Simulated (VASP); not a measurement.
# Quasiparticle energies of Germanium in VASP, part 2 of 3

Aim: the quasiparticle gap of Germanium, and what it costs to get it. The cell has space group Fd-3m. The start is a cell from a database of measured crystal structures.

VASP 6.6.1, plane waves and PAW; the level of theory is named at each step.

So far, gap on the k-mesh (eV): step 2 (orbitals for a start with a gap, PBE) 0.0241; step 3 (a start with a gap, HSE06) 0.830.

### Step 5. evGW0

This step: evGW0 on HSE06; plane waves and PAW (Ge_d_GW) (VASP 6.6.1).

The lowest NBANDSGW levels in G are updated for four passes while W stays fixed, so the result depends less on the starting levels.

INCAR reads:

```
SYSTEM = Ge
PREC = Accurate
ENCUT = 400
ISMEAR = 0
SIGMA = 0.01
LREAL = .FALSE.
LHFCALC = .TRUE.
AEXX = 0.25
GGA = PE
HFSCREEN = 0.2
LASPH = .TRUE.
NBANDS = 296
PRECFOCK = Fast
ALGO = EVGW0
NELMGW = 4
ENCUTGW = 200
NOMEGA = 48
NBANDSGW = 24
LWAVE = .FALSE.
LCHARG = .FALSE.
```

POSCAR reads:

```
Ge
1.0
    0.0000000000      2.8289100000      2.8289100000
    2.8289100000      0.0000000000      2.8289100000
    2.8289100000      2.8289100000      0.0000000000
Ge
2
Direct
    0.0000000000      0.0000000000      0.0000000000
    0.2500000000      0.2500000000      0.2500000000
```

KPOINTS reads:

```
Automatic mesh
0
Gamma
6 6 6
0 0 0
```

Potentials, in the order of the species: Ge_d_GW (PBE family, release 64).

The WAVECAR or CHGCAR of an earlier step is read.

The run is started by

```
> mpirun -np 8 vasp_std
```

The log of the run:

```text
[banner, memory and clock lines left out]
running    8 mpi-ranks, on    1 nodes
 distrk:  each k-point on    8 cores,    1 groups
 distr:  one band on    1 cores,    8 groups

 POSCAR found type information on POSCAR Ge
 POSCAR found :  1 types and       2 ions
 [... a notice as in an earlier step ...]

|                                                                             |
|           W    W    AA    RRRRR   N    N  II  N    N   GGGG   !!!           |
|           W    W   A  A   R    R  NN   N  II  NN   N  G    G  !!!           |
|           W    W  A    A  R    R  N N  N  II  N N  N  G       !!!           |
|           W WW W  AAAAAA  RRRRR   N  N N  II  N  N N  G  GGG   !            |
|           WW  WW  A    A  R   R   N   NN  II  N   NN  G    G                |
|           W    W  A    A  R    R  N    N  II  N    N   GGGG   !!!           |
|                                                                             |
|     The default for ENCUTGWSOFT is different in this version of VASP.       |
|     please manually set ENCUTGWSOFT =200 in the INCAR file.                 |
|                                                                             |

 LDA part: xc-table for (Slater+PW92), standard interpolation
 found WAVECAR, reading the header
 POSCAR, INCAR and KPOINTS ok, starting setup
 FFT: planning ... GRIDC
 FFT: planning ... GRID_SOFT
 FFT: planning ... GRID
 reading WAVECAR
 the WAVECAR file was read successfully
 initial charge from wavefunction
 available memory per node:     94.76 GB, setting MAXMEM to     97037

 The Fermi energy was updated, please check that it is located mid-gap
 values below the HOMO (VB) or above the LUMO (CB) will cause erroneous energies
 E-fermi :   3.0207

 calculate exact exchange contribution
 the WAVEDER file was read successfully
|                                                                             |
|           W    W    AA    RRRRR   N    N  II  N    N   GGGG   !!!           |
|           W    W   A  A   R    R  NN   N  II  NN   N  G    G  !!!           |
|           W    W  A    A  R    R  N N  N  II  N N  N  G       !!!           |
|           W WW W  AAAAAA  RRRRR   N  N N  II  N  N N  G  GGG   !            |
|           WW  WW  A    A  R   R   N   NN  II  N   NN  G    G                |
|           W    W  A    A  R    R  N    N  II  N    N   GGGG   !!!           |
|                                                                             |
|     Automatic setting of frequency mesh for GW failed. Frequency mesh       |
|     properly not suitable for determining QP energies. Consider             |
|     increasing number of kpoints.                                           |
|                                                                             |

energies w=
    0.000    0.000    0.425    0.000    0.848    0.000    1.267    0.000
    1.682    0.000    2.090    0.000    2.492    0.000    2.886    0.000
    3.273    0.000    3.653    0.000    4.025    0.000    4.392    0.000
    4.753    0.000    5.111    0.000    5.465    0.000    5.818    0.000
    6.170    0.000    6.524    0.000    6.881    0.000    7.242    0.000
    7.610    0.000    7.986    0.000    8.374    0.000    8.774    0.000
    9.192    0.000    9.630    0.000   10.092    0.000   10.583    0.000
   11.109    0.000   11.675    0.000   12.293    0.000   12.970    0.000
   13.720    0.000   14.560    0.000   15.511    0.000   16.603    0.000
   17.871    0.000   19.368    0.000   21.168    0.000   23.378    0.000
   26.159    0.000   29.769    0.000   34.641    0.000   41.570    0.000
   52.185    0.000   70.427    0.000  108.939    0.000  242.616    0.000
 responsefunction array rank=     304
 LDA part: xc-table for (Slater+PW92), standard interpolation

 min. memory requirement per mpi rank    360.6 MB, per node   2884.9 MB

 allocating   6 responsefunctions rank=   304
 shmem allocating  48 responsefunctions rank=   304
 response function shared by NCSHMEM nodes    1
 Doing            6  frequencies on each core in blocks of           48
NQ=   1    0.0000    0.0000    0.0000,
|.........|.........|.........|.........|.........|.........|.........|.........
 performed       1932000 updates of chi_q(r,r)
 total number of BLAS operations       1238.41 Gflops
NQ=   2    0.1667    0.0000    0.0000,
|.........|.........|.........|.........|.........|.........|.........|.........
 performed       4831000 updates of chi_q(r,r)
 total number of BLAS operations       3256.70 Gflops
NQ=   3    0.3333    0.0000    0.0000,
|.........|.........|.........|.........|.........|.........|.........|.........
 performed       7730000 updates of chi_q(r,r)
 total number of BLAS operations       5167.01 Gflops
NQ=   4    0.5000    0.0000    0.0000,
|.........|.........|.........|.........|.........|.........|.........|.........
 performed      10288000 updates of chi_q(r,r)
 total number of BLAS operations       6681.02 Gflops
NQ=   5    0.1667    0.1667    0.0000,
|.........|.........|.........|.........|.........|.........|.........|.........
 performed      13187000 updates of chi_q(r,r)
 total number of BLAS operations       8699.31 Gflops
NQ=   6    0.3333    0.1667    0.0000,
|.........|.........|.........|.........|.........|.........|.........|.........
 performed      17307000 updates of chi_q(r,r)
 total number of BLAS operations      11548.86 Gflops
NQ=   7    0.5000    0.1667    0.0000,
|.........|.........|.........|.........|.........|.........|.........|.........
 performed      21427000 updates of chi_q(r,r)
 total number of BLAS operations      14379.06 Gflops
NQ=   8   -0.3333    0.1667    0.0000,
|.........|.........|.........|.........|.........|.........|.........|.........
 performed      25547000 updates of chi_q(r,r)
 total number of BLAS operations      17248.03 Gflops
NQ=   9   -0.1667    0.1667    0.0000,
|.........|.........|.........|.........|.........|.........|.........|.........
 performed      29213000 updates of chi_q(r,r)
 total number of BLAS operations      19800.47 Gflops
NQ=  10    0.3333    0.3333    0.0000,
|.........|.........|.........|.........|.........|.........|.........|.........
 performed      32112000 updates of chi_q(r,r)
 total number of BLAS operations      21915.67 Gflops
NQ=  11    0.5000    0.3333    0.0000,
|.........|.........|.........|.........|.........|.........|.........|.........
 performed      36232000 updates of chi_q(r,r)
 total number of BLAS operations      24688.21 Gflops
NQ=  12   -0.3333    0.3333    0.0000,
|.........|.........|.........|.........|.........|.........|.........|.........
 performed      39898000 updates of chi_q(r,r)
[...]
total number of BLAS operations      34619.13 Gflops
NQ=  16   -0.3333    0.5000    0.1667,
|.........|.........|.........|.........|.........|.........|.........|.........
 performed      54803000 updates of chi_q(r,r)
 total number of BLAS operations      37095.34 Gflops
 resolving degeneracies of screened two electron integrals

 calculate QP shifts <psi_nk| G(iteration)W_0 |psi_nk>: iteration 2
 allocating   6 responsefunctions rank=   304
 shmem allocating  48 responsefunctions rank=   304
 response function shared by NCSHMEM nodes    1
 Doing            6  frequencies on each core in blocks of           48
NQ=   1    0.0000    0.0000    0.0000,
|.........|.........|.........|.........|.........|.........|.........|.........
 performed       1932000 updates of chi_q(r,r)
 total number of BLAS operations       1238.41 Gflops
NQ=   2    0.1667    0.0000    0.0000,
|.........|.........|.........|.........|.........|.........|.........|.........
 performed       4831000 updates of chi_q(r,r)
 total number of BLAS operations       3256.70 Gflops
NQ=   3    0.3333    0.0000    0.0000,
|.........|.........|.........|.........|.........|.........|.........|.........
 performed       7730000 updates of chi_q(r,r)
 total number of BLAS operations       5167.01 Gflops
NQ=   4    0.5000    0.0000    0.0000,
|.........|.........|.........|.........|.........|.........|.........|.........
 performed      10288000 updates of chi_q(r,r)
 total number of BLAS operations       6681.02 Gflops
NQ=   5    0.1667    0.1667    0.0000,
|.........|.........|.........|.........|.........|.........|.........|.........
 performed      13187000 updates of chi_q(r,r)
 total number of BLAS operations       8699.31 Gflops
NQ=   6    0.3333    0.1667    0.0000,
|.........|.........|.........|.........|.........|.........|.........|.........
 performed      17307000 updates of chi_q(r,r)
 total number of BLAS operations      11548.86 Gflops
NQ=   7    0.5000    0.1667    0.0000,
|.........|.........|.........|.........|.........|.........|.........|.........
 performed      21427000 updates of chi_q(r,r)
 total number of BLAS operations      14379.06 Gflops
NQ=   8   -0.3333    0.1667    0.0000,
|.........|.........|.........|.........|.........|.........|.........|.........
 performed      25547000 updates of chi_q(r,r)
 total number of BLAS operations      17248.03 Gflops
NQ=   9   -0.1667    0.1667    0.0000,
|.........|.........|.........|.........|.........|.........|.........|.........
 performed      29213000 updates of chi_q(r,r)
 total number of BLAS operations      19800.47 Gflops
NQ=  10    0.3333    0.3333    0.0000,
|.........|.........|.........|.........|.........|.........|.........|.........
 performed      32112000 updates of chi_q(r,r)
 total number of BLAS operations      21915.67 Gflops
NQ=  11    0.5000    0.3333    0.0000,
|.........|.........|.........|.........|.........|.........|.........|.........
 performed      36232000 updates of chi_q(r,r)
 total number of BLAS operations      24688.21 Gflops
NQ=  12   -0.3333    0.3333    0.0000,
|.........|.........|.........|.........|.........|.........|.........|.........
 performed      39898000 updates of chi_q(r,r)
 total number of BLAS operations      27053.85 Gflops
NQ=  13    0.5000    0.5000    0.0000,
|.........|.........|.........|.........|.........|.........|.........|.........
 performed      42257000 updates of chi_q(r,r)
 total number of BLAS operations      28775.13 Gflops
NQ=  14    0.5000    0.3333    0.1667,
|.........|.........|.........|.........|.........|.........|.........|.........
 performed      46804000 updates of chi_q(r,r)
 total number of BLAS operations      31792.39 Gflops
NQ=  15   -0.3333    0.3333    0.1667,
|.........|.........|.........|.........|.........|.........|.........|.........
 performed      51123000 updates of chi_q(r,r)
 total number of BLAS operations      34619.13 Gflops
NQ=  16   -0.3333    0.5000    0.1667,
|.........|.........|.........|.........|.........|.........|.........|.........
 performed      54803000 updates of chi_q(r,r)
 total number of BLAS operations      37095.34 Gflops
 resolving degeneracies of screened two electron integrals

 calculate QP shifts <psi_nk| G(iteration)W_0 |psi_nk>: iteration 3
 allocating   6 responsefunctions rank=   304
 shmem allocating  48 responsefunctions rank=   304
 response function shared by NCSHMEM nodes    1
 Doing            6  frequencies on each core in blocks of           48
NQ=   1    0.0000    0.0000    0.0000,
|.........|.........|.........|.........|.........|.........|.........|.........
 performed       1932000 updates of chi_q(r,r)
 total number of BLAS operations       1238.41 Gflops
NQ=   2    0.1667    0.0000    0.0000,
|.........|.........|.........|.........|.........|.........|.........|.........
 performed       4831000 updates of chi_q(r,r)
 total number of BLAS operations       3256.70 Gflops
NQ=   3    0.3333    0.0000    0.0000,
|.........|.........|.........|.........|.........|.........|.........|.........
 performed       7730000 updates of chi_q(r,r)
 total number of BLAS operations       5167.01 Gflops
NQ=   4    0.5000    0.0000    0.0000,
|.........|.........|.........|.........|.........|.........|.........|.........
 performed      10288000 updates of chi_q(r,r)
 total number of BLAS operations       6681.02 Gflops
NQ=   5    0.1667    0.1667    0.0000,
|.........|.........|.........|.........|.........|.........|.........|.........
 performed      13187000 updates of chi_q(r,r)
 total number of BLAS operations       8699.31 Gflops
NQ=   6    0.3333    0.1667    0.0000,
|.........|.........|.........|.........|.........|.........|.........|.........
 performed      17307000 updates of chi_q(r,r)
 total number of BLAS operations      11548.86 Gflops
NQ=   7    0.5000    0.1667    0.0000,
|.........|.........|.........|.........|.........|.........|.........|.........
 performed      21427000 updates of chi_q(r,r)
 total number of BLAS operations      14379.06 Gflops
NQ=   8   -0.3333    0.1667    0.0000,
|.........|.........|.........|.........|.........|.........|.........|.........
 performed      25547000 updates of chi_q(r,r)
 total number of BLAS operations      17248.03 Gflops
NQ=   9   -0.1667    0.1667    0.0000,
|.........|.........|.........|.........|.........|.........|.........|.........
 performed      29213000 updates of chi_q(r,r)
 total number of BLAS operations      19800.47 Gflops
NQ=  10    0.3333    0.3333    0.0000,
|.........|.........|.........|.........|.........|.........|.........|.........
 performed      32112000 updates of chi_q(r,r)
 total number of BLAS operations      21915.67 Gflops
NQ=  11    0.5000    0.3333    0.0000,
|.........|.........|.........|.........|.........|.........|.........|.........
 performed      36232000 updates of chi_q(r,r)
 total number of BLAS operations      24688.21 Gflops
NQ=  12   -0.3333    0.3333    0.0000,
|.........|.........|.........|.........|.........|.........|.........|.........
 performed      39898000 updates of chi_q(r,r)
 total number of BLAS operations      27053.85 Gflops
NQ=  13    0.5000    0.5000    0.0000,
|.........|.........|.........|.........|.........|.........|.........|.........
 performed      42257000 updates of chi_q(r,r)
 total number of BLAS operations      28775.13 Gflops
NQ=  14    0.5000    0.3333    0.1667,
|.........|.........|.........|.........|.........|.........|.........|.........
 performed      46804000 updates of chi_q(r,r)
 total number of BLAS operations      31792.39 Gflops
NQ=  15   -0.3333    0.3333    0.1667,
|.........|.........|.........|.........|.........|.........|.........|.........
 performed      51123000 updates of chi_q(r,r)
 total number of BLAS operations      34619.13 Gflops
NQ=  16   -0.3333    0.5000    0.1667,
|.........|.........|.........|.........|.........|.........|.........|.........
 performed      54803000 updates of chi_q(r,r)
 total number of BLAS operations      37095.34 Gflops
 resolving degeneracies of screened two electron integrals

 calculate QP shifts <psi_nk| G(iteration)W_0 |psi_nk>: iteration 4
 entering main loop
```

Run time: 36 min. Hardware: 8 MPI ranks of Intel Xeon Platinum 8375C at 2.90GHz (Ice Lake), shared host; peak memory 4 GiB.

### Correction: the frequency grid was too coarse

Before these numbers are used, one warning in the log of the run of step 5 needs an answer:

```text
 -----------------------------------------------------------------------------
|                                                                             |
|           W    W    AA    RRRRR   N    N  II  N    N   GGGG   !!!           |
|           W    W   A  A   R    R  NN   N  II  NN   N  G    G  !!!           |
|           W    W  A    A  R    R  N N  N  II  N N  N  G       !!!           |
|           W WW W  AAAAAA  RRRRR   N  N N  II  N  N N  G  GGG   !            |
|           WW  WW  A    A  R   R   N   NN  II  N   NN  G    G                |
|           W    W  A    A  R    R  N    N  II  N    N   GGGG   !!!           |
|                                                                             |
|     Automatic setting of frequency mesh for GW failed. Frequency mesh       |
|     properly not suitable for determining QP energies. Consider             |
|     increasing number of kpoints.                                           |
|                                                                             |
 -----------------------------------------------------------------------------
```

With NOMEGA = 48 and the range left to VASP, the grid reaches 243 eV, and near 10 eV its points lie 0.46 eV apart. Its first step, 0.42 eV, is too large beside a starting gap of 0.83 eV. The warning suggests more k points, but the grid itself can be refined on the same mesh. A coarse grid also brings a wide broadening, because the default CSHIFT goes as OMEGAMAX/NOMEGA, and that shifts the quasiparticle levels.

The cure is more frequencies, with the end of the grid's dense part (OMEGAMAX) set by hand. CSHIFT is fixed as well, or the broadening would change with every grid. After a fresh ground state and empty bands, the GW step runs with these changes:

```diff
-NOMEGA = 48
+NOMEGA = 384
+MAXMEM = 1400
+OMEGAMAX = 30
+CSHIFT = 0.2
```

MAXMEM only caps each rank's memory. Started by `mpirun -np 8 vasp_std`, it gives these band edges in OUTCAR:

```text
 k-point   1 :       0.0000    0.0000    0.0000
  band No. old QP-enery  QP-energies   sigma(KS)   T+V_ion+V_H  V^pw_x(r,r')   Z            occupation Imag(sigma)
    ...
     14       2.2465       2.2444     -12.5846      14.8284     -13.0575       0.7828       2.0000       0.0067
    ...
 k-point   4 :       0.5000    0.0000    0.0000
  band No. old QP-enery  QP-energies   sigma(KS)   T+V_ion+V_H  V^pw_x(r,r')   Z            occupation Imag(sigma)
    ...
     15       3.3122       3.3101     -10.6693      13.9788      -7.0296       0.7850       0.0000      -0.0504
```

All runs of the test:

| run | NOMEGA | OMEGAMAX (eV) | CSHIFT (eV) | spacing near 10 eV (eV) | grid warning | gap (eV) | wall time |
| --- | --- | --- | --- | --- | --- | --- | --- |
| first run | 48 | default | default | 0.46 | yes | 1.108 | 36 min |
| the same again | 48 | default | default | 0.46 | yes | 1.108 | 36 min |
| test | 192 | 30 | 0.4 | 0.30 | no | 1.085 | 40 min |
| test | 192 | 30 | 0.2 | 0.30 | no | 1.065 | 39 min |
| rerun | 384 | 30 | 0.2 | 0.15 | no | 1.066 | 45 min |

Doubling the grid from 192 to 384 points moves the gap by 1 meV, and the warning is gone. Halving the broadening from 0.4 to 0.2 eV moves it by 20 meV. So the frequency integration is now good to about 0.02 eV. The first run was on 8 MPI ranks of Intel Xeon Platinum 8375C at 2.90GHz (Ice Lake), shared host. The new runs used another build of VASP 6.6.1, on 8 MPI ranks of AMD EPYC (Zen 4) in a virtual machine, shared host.

The quasiparticle gap on this mesh is 1.07 eV, not 1.11 eV: the first grid put it 0.04 eV (4 %) too high. The GW correction to the starting gap is +0.24 eV in place of +0.28 eV. The smallest direct gap goes from 1.35 to 1.30 eV. Anything else that rests on VASP's first quasiparticle levels still carries the first grid's error. Convergence in the bands, the response cutoff and the k mesh is a separate matter, which this test doesn't settle.

(Part 2 of 3 ends here.)

[Lines on the potential files, build, host, timing and source positions are cut from VASP's logs without a mark.]

[Logs are printed without paths, hosts, clocks, repeated set-up lines and the standing remarks that a program may print on its own settings, such as how far it seeks lower states.]

[Hosts, paths, dates, database ids (printed as entryN), source tags and the programs' standing remarks are cut or masked in the printed files.]

[Pressures printed for these runs are not shown converged in the cutoff: they can be off by several GPa and have the wrong sign.]

[In band tables of VASP the shares of atoms and orbitals are scaled to a sum of 1 inside the atoms' spheres.]
